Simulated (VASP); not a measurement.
# BaTiO3 (Pm-3m) in VASP: G0W0 quasiparticle levels with PBE

Aim: the G0W0 quasiparticle levels of BaTiO3 with PBE.

Everything below comes from runs of VASP 6.6.1. Logs are shortened: lines on timing, memory, paths and dates and some standing lists are left out, and cuts for length are marked.

**1. The cell of the first run**

Symmetry: Pm-3m, No. 221, cubic system. The conventional cell has a = 3.994 Å, b = 3.994 Å, c = 3.994 Å, α = 90.00°, β = 90.00°, γ = 90.00°. Ba (site symmetry m-3m) has 12 O at 2.82 Å and 8 Ti at 3.46 Å within 3.7 Å. Within 2.6 Å of Ti (site symmetry m-3m) lie 6 O at 2.00 Å. O (site symmetry 4/mmm) has 2 Ti at 2.00 Å within 2.6 Å.

**2. G0W0 quasiparticle levels, PBE**

The input, POSCAR:

```
BaTiO3
1.0
    3.9940965204      0.0000000000      0.0000000000
    0.0000000000      3.9940965204      0.0000000000
    0.0000000000      0.0000000000      3.9940965204
Ba Ti O
1 1 3
Direct
    0.0000000000      0.0000000000      0.0000000000
    0.5000000000      0.5000000000      0.5000000000
    0.5000000000      0.5000000000      0.0000000000
    0.5000000000      0.0000000000      0.5000000000
    0.0000000000      0.5000000000      0.5000000000
```

The input, INCAR.step1:

```
PREC = Accurate ; ENCUT = 500
EDIFF = 1E-8 ; ISMEAR = 0
SIGMA = 0.01 ; LREAL = F
LASPH = T ; NELM = 80
ALGO = Normal ; LWAVE = T
LCHARG = F ; GGA = PE
```

The input, INCAR.step2:

```
PREC = Accurate ; ENCUT = 500
EDIFF = 1E-8 ; ISMEAR = 0
SIGMA = 0.01 ; LREAL = F
LASPH = T ; NELM = 1
ALGO = Exact ; LWAVE = T
LCHARG = F ; GGA = PE
NBANDS = 104 ; LOPTICS = T
ISTART = 1
```

The input, INCAR.step3:

```
PREC = Accurate ; ENCUT = 500
EDIFF = 1E-8 ; ISMEAR = 0
SIGMA = 0.01 ; LREAL = F
LASPH = T ; ALGO = EVGW0
LWAVE = F ; LCHARG = F
GGA = PE ; NELMGW = 1
NBANDS = 104 ; ENCUTGW = 150.0
NOMEGA = 48 ; PRECFOCK = Fast
ISTART = 1 ; NBANDSGW = 28
```

The input, KPOINTS:

```
Automatic mesh
0
Gamma
  6 6 6
```

Potentials or basis: VASP PAW PBE potentials, release 64 (Ba_sv_GW, Ti_sv_GW, O_GW).

Command:

```
$ cat potpaw_PBE.64/Ba_sv_GW/POTCAR potpaw_PBE.64/Ti_sv_GW/POTCAR potpaw_PBE.64/O_GW/POTCAR > POTCAR
$ cp INCAR.step1 INCAR
$ mpirun -np 1 vasp_std > vasp.out
$ cp INCAR.step2 INCAR
$ mpirun -np 1 vasp_std > vasp.out
$ cp INCAR.step3 INCAR
$ mpirun -np 1 vasp_std > vasp.out
```

OUTCAR:

```text
PREC = Accurate
   ENCUT = 500
   EDIFF = 1E-8
   ISMEAR = 0
   LREAL = F
   LASPH = T
   GGA = PE
   NELMGW = 1
   ENCUTGW = 150.0
   PRECFOCK = Fast
   ISTART = 1

 ion  position               nearest neighbor table
   1  0.000  0.000  0.000-
   2  0.500  0.500  0.500-   3 2.00   4 2.00   5 2.00   3 2.00   4 2.00   5 2.00
   3  0.500  0.500  0.000-   2 2.00   2 2.00
   4  0.500  0.000  0.500-   2 2.00   2 2.00
   5  0.000  0.500  0.500-   2 2.00   2 2.00

  LATTYP: Found a simple cubic cell.
 ALAT       =     3.9940965204

  Lattice vectors:

 A1 = (   3.9940965204,   0.0000000000,   0.0000000000)
 A2 = (   0.0000000000,   3.9940965204,   0.0000000000)
 A3 = (   0.0000000000,   0.0000000000,   3.9940965204)

Analysis of symmetry for initial positions (statically):
=====================================================================
 Subroutine PRICEL returns:
 Original cell was already a primitive cell.

 Routine SETGRP: Setting up the symmetry group for a
 simple cubic supercell.

 Subroutine GETGRP returns: Found 48 space group operations
 (whereof 48 operations were pure point group operations)
 out of a pool of 48 trial point group operations.

The static configuration has the point symmetry O_h .

Analysis of symmetry for dynamics (positions and initial velocities):
=====================================================================
 Subroutine PRICEL returns:
 Original cell was already a primitive cell.

 Routine SETGRP: Setting up the symmetry group for a
 simple cubic supercell.

 Subroutine GETGRP returns: Found 48 space group operations
 (whereof 48 operations were pure point group operations)
 out of a pool of 48 trial point group operations.

The dynamic configuration has the point symmetry O_h .

 Subroutine INISYM returns: Found 48 space group operations
 (whereof 48 operations are pure point group operations),
 and found     1 'primitive' translations

----------------------------------------------------------------------------------------

                                     Primitive cell

  volume of cell :      63.7171

  direct lattice vectors                    reciprocal lattice vectors
     3.994096520  0.000000000  0.000000000     0.250369513  0.000000000  0.000000000
[... 41 lines left out ...]

 Subroutine IBZKPT returns following result:
 ===========================================

 Found     20 irreducible k-points:

 Following reciprocal coordinates:
            Coordinates               Weight
  0.000000  0.000000  0.000000      1.000000
  0.166667  0.000000  0.000000      6.000000
  0.333333  0.000000  0.000000      6.000000
  0.500000  0.000000  0.000000      3.000000
  0.166667  0.166667  0.000000     12.000000
  0.333333  0.166667  0.000000     24.000000
[... 12 lines left out ...]
  0.500000  0.500000  0.333333      6.000000
  0.500000  0.500000  0.500000      1.000000
   k-points           NKPTS =     20   k-points in BZ     NKDIM =    216   number of bands    NBANDS=    104
   number of dos      NEDOS =    301   number of ions     NIONS =      5
   total plane-waves  NPLWV =  27000
   dimension x,y,z NGX =    30 NGY =   30 NGZ =   30
   dimension x,y,z NGXF=    60 NGYF=   60 NGZF=   60
   ions per type =               1   1   3
   NGX,Y,Z   is equivalent  to a cutoff of  12.49, 12.49, 12.49 a.u.
   NGXF,Y,Z  is equivalent  to a cutoff of  24.97, 24.97, 24.97 a.u.
 SYSTEM =  unknown system
   PREC   = accura    normal or accurate (medium, high low for compatibility)
   ISTART =      1    job   : 0-new  1-cont  2-samecut
   ICHARG =      0    charge: 1-file 2-atom 10-const
   ISPIN  =      1    spin polarized calculation?
   LNONCOLLINEAR =      F non collinear calculations
   LSORBIT =      F    spin-orbit coupling
   LASPH  =      T    aspherical Exc in radial PAW
   ENCUT  =  500.0 eV  36.75 Ry    6.06 a.u.   7.28  7.28  7.28*2*pi/ulx,y,z
   NELM   =     60;   NELMIN=  2; NELMDL=  0     # of ELM steps
   EDIFF  = 0.1E-07   stopping-criterion for ELM
   LREAL  =      F    real-space projection
   EDIFFG = 0.1E-06   stopping-criterion for IOM
   NSW    =      0    number of steps for IOM
   IBRION =     -1    ionic relax: 0-MD 1-quasi-New 2-CG
   NFREE  =      0    steps in history (QN), initial steepest desc. (CG)
   ISIF   =      0    stress and relaxation
   ISYM   =      3    0-nonsym 1-usesym 2-fastsym
   POTIM  = 0.5000    time-step for ionic-motion
   TEBEG  =    0.0;   TEEND  =   0.0 temperature during run
   PSTRESS=    0.0 pullay stress
   NELECT =      40.0000    total number of electrons
   NUPDOWN=      -1.0000    fix difference up-down
   EMIN   =  10.00;   EMAX   =-10.00  energy-range for DOS
   EFERMI =   0.00;   METHOD = LEGACY
   ISMEAR =     0;   SIGMA  =   0.01  broadening in eV -4-tet -1-fermi 0-gaus
   EFERMI_NEDOS =   21; number of points for ismear=-14 and -15
   IALGO  =     38    algorithm
   IMIX   =      4    mixing-type and parameters
     AMIX     =   0.40;   BMIX     =  1.00
     AMIX_MAG =   1.60;   BMIX_MAG =  1.00
  volume/ion in A,a.u.               =      12.74        86.00
  Fermi-wavevector in a.u.,A,eV,Ry     =   1.401768  2.648958 26.734832  1.964955
  Thomas-Fermi vector in A             =   2.524597
   LORBIT       =      0    0 simple, 1 ext, 2 COOP (PROOUT), +10 PAW based schemes
   GGA     = PE    functional components
   LHFCALC =     T    Hartree Fock is set to
   PRECFOCK=fast      Normal, Fast or Accurate (Low or Medium for compatibility)
   ENCUT4O =  -1.0   cutoff for four orbital integrals eV
   NKREDX  =     1    reduce k-point grid by
   NKREDY  =     1    reduce k-point grid by
   NKREDZ  =     1    reduce k-point grid by
   AEXX    =    1.0000 exact exchange contribution
   HFSCREEN=    0.0000 screening length (either q_TF or 0.3 A-1)
   HFSCREENC=   0.0000 screening length for correlation (either q_TF or 0.3 A-1)
   ENCUTFOCK=  -1.0 apply spherical cutoff to Coloumb kernel
   IVDW    =     0    specifies the selected vdW correction
   LEPSILON=     F    determine dielectric tensor
   LRPA    =     F    only Hartree local field effects (RPA)
   LRPAFORCE           =     F    calculate RPA forces
   ENCUTGW             = 150.0    cutoff for response function in eV
   ENCUTGWSOFT         = 120.0    soft cutoff for Coulomb kernel in GW response function in eV
   ENCUTLF             =  -1.0    cutoff for local field effects
   NELMGW              =     1    number of iterations in solving QP/BSE equation
   NELMHF              =     1    number of iterations in the inner HF iteration
   NKREDLFX            =     1    NKREDLFY  =   1   NKREDLFZ  =   1
 non-spin polarized calculation
 Gauss-broadening in eV      SIGMA  =   0.01
  energy-cutoff  :      500.00
  volume of cell :       63.72
 maximum number of plane-waves:      1647
 NGX is ok and might be reduce to    30
  NGX = 16; NGY = 16; NGZ = 16
   NGX = 15   NGY = 15   NGZ = 15
 maximum number of plane-waves:       280

 QP shifts <psi_nk| G(iteration)W_0 |psi_nk>: iteration 1
 for sc-GW calculations column KS-energies equals QP-energies in previous step
 and V_xc(KS)=  KS-energies - (<T + V_ion + V_H > + <T+V_H+V_ion>^1  + <V_x>^1)

 k-point   1 :       0.0000    0.0000    0.0000
  band No.  KS-energies  QP-energies   sigma(KS)   V_xc(KS)     V^pw_x(r,r')   Z            occupation Imag(sigma)

      1     -51.0712     -51.9315     -26.4610     -24.9664     -41.6726       0.5756       2.0000       1.9074
      2     -27.2937     -27.9727     -25.1817     -24.1256     -34.5976       0.6429       2.0000       1.0922
      3     -27.2937     -27.9727     -25.1817     -24.1256     -34.5976       0.6429       2.0000       1.0922
      4     -27.2937     -27.9727     -25.1817     -24.1256     -34.5976       0.6429       2.0000       1.0922
      5     -19.1605     -20.0843     -16.4638     -15.1291     -24.5686       0.6921       2.0000       1.7617
      6     -11.4072     -12.4526     -20.8092     -19.2154     -30.6139       0.6559       2.0000       1.6103
[... 628 lines left out ...]
     27      13.2508      15.2607     -20.5937     -23.5232     -14.1916       0.6861       0.0000      -0.7751
     28      13.2508      15.2607     -20.5937     -23.5232     -14.1916       0.6861       0.0000      -0.7751
```

OUTCAR.step1:

```text
PREC = Accurate
   ENCUT = 500
   EDIFF = 1E-8
   ISMEAR = 0
   LREAL = F
[... 765 lines left out ...]
      1.99705      1.99705      1.99705         0.000000      0.000000      0.000000
      1.99705      1.99705      0.00000         0.000000      0.000000      0.000000
      1.99705      0.00000      1.99705         0.000000      0.000000      0.000000
      0.00000      1.99705      1.99705         0.000000      0.000000      0.000000
 -----------------------------------------------------------------------------------
    total drift:                                0.000000      0.000000     -0.000000

  FREE ENERGIE OF THE ION-ELECTRON SYSTEM (eV)
  ---------------------------------------------------
  free  energy   TOTEN  =       -43.8138549520 eV

  energy  without entropy=      -43.8138549520  energy(sigma->0) =      -43.81385495
```

Run time: 2.4 h. Hardware: 1 thread of Intel Xeon 8259CL, shared host; peak memory 1.3 GiB.

Results:

```
Quasiparticle gap                                   : 3.56 eV
Least direct quasiparticle gap                      : 3.65 eV
Band gap of the starting levels on the mesh         : 1.82 eV
Least direct gap of the starting levels on the mesh : 1.92 eV
```

Caveat: screening cutoff and mesh are small and nothing is extrapolated, so the quasiparticle values aren't converged; spin-orbit coupling is left out, which moves the levels of the heavy elements.

Refining the calculation:

There is a warning in the output of the VASP run above:

```
Automatic setting of frequency mesh for GW failed. Frequency mesh
properly not suitable for determining QP energies. Consider
increasing number of kpoints.
```

The frequency grid, with NOMEGA = 48 and OMEGAMAX left to VASP, is too coarse for a Kohn–Sham gap of 1.82 eV. The warning speaks of k-points, but it appears when OMEGAMAX/NOMEGA is more than about half the Kohn–Sham gap, and a denser frequency grid ends it on the same k mesh.

So the calculation was run again with these lines in the INCAR, and nothing else changed:

```
NOMEGA = 96
OMEGAMAX = 30
```

The warning no longer appears. A third run, with NOMEGA = 192, tests whether that is enough.

|  | first run | second run | third run |
| --- | --- | --- | --- |
| quasiparticle gap (eV) | 3.56 | 3.31 | 3.32 |
| least direct quasiparticle gap (eV) | 3.65 | 3.41 | 3.42 |

The coarse grid made the gap 0.25 eV wider than the second run's. Refining further moves it by only 0.01 eV, so about 3.32 eV is the value to keep from these settings. The k mesh, the bands and the response cutoff are unchanged, so this says nothing about their convergence.

All runs used VASP 6.6.1, the later ones in a build with local bug fixes that don't change this comparison. The second took 53 min on one core of an Intel Xeon 6975P-C, on a shared host.
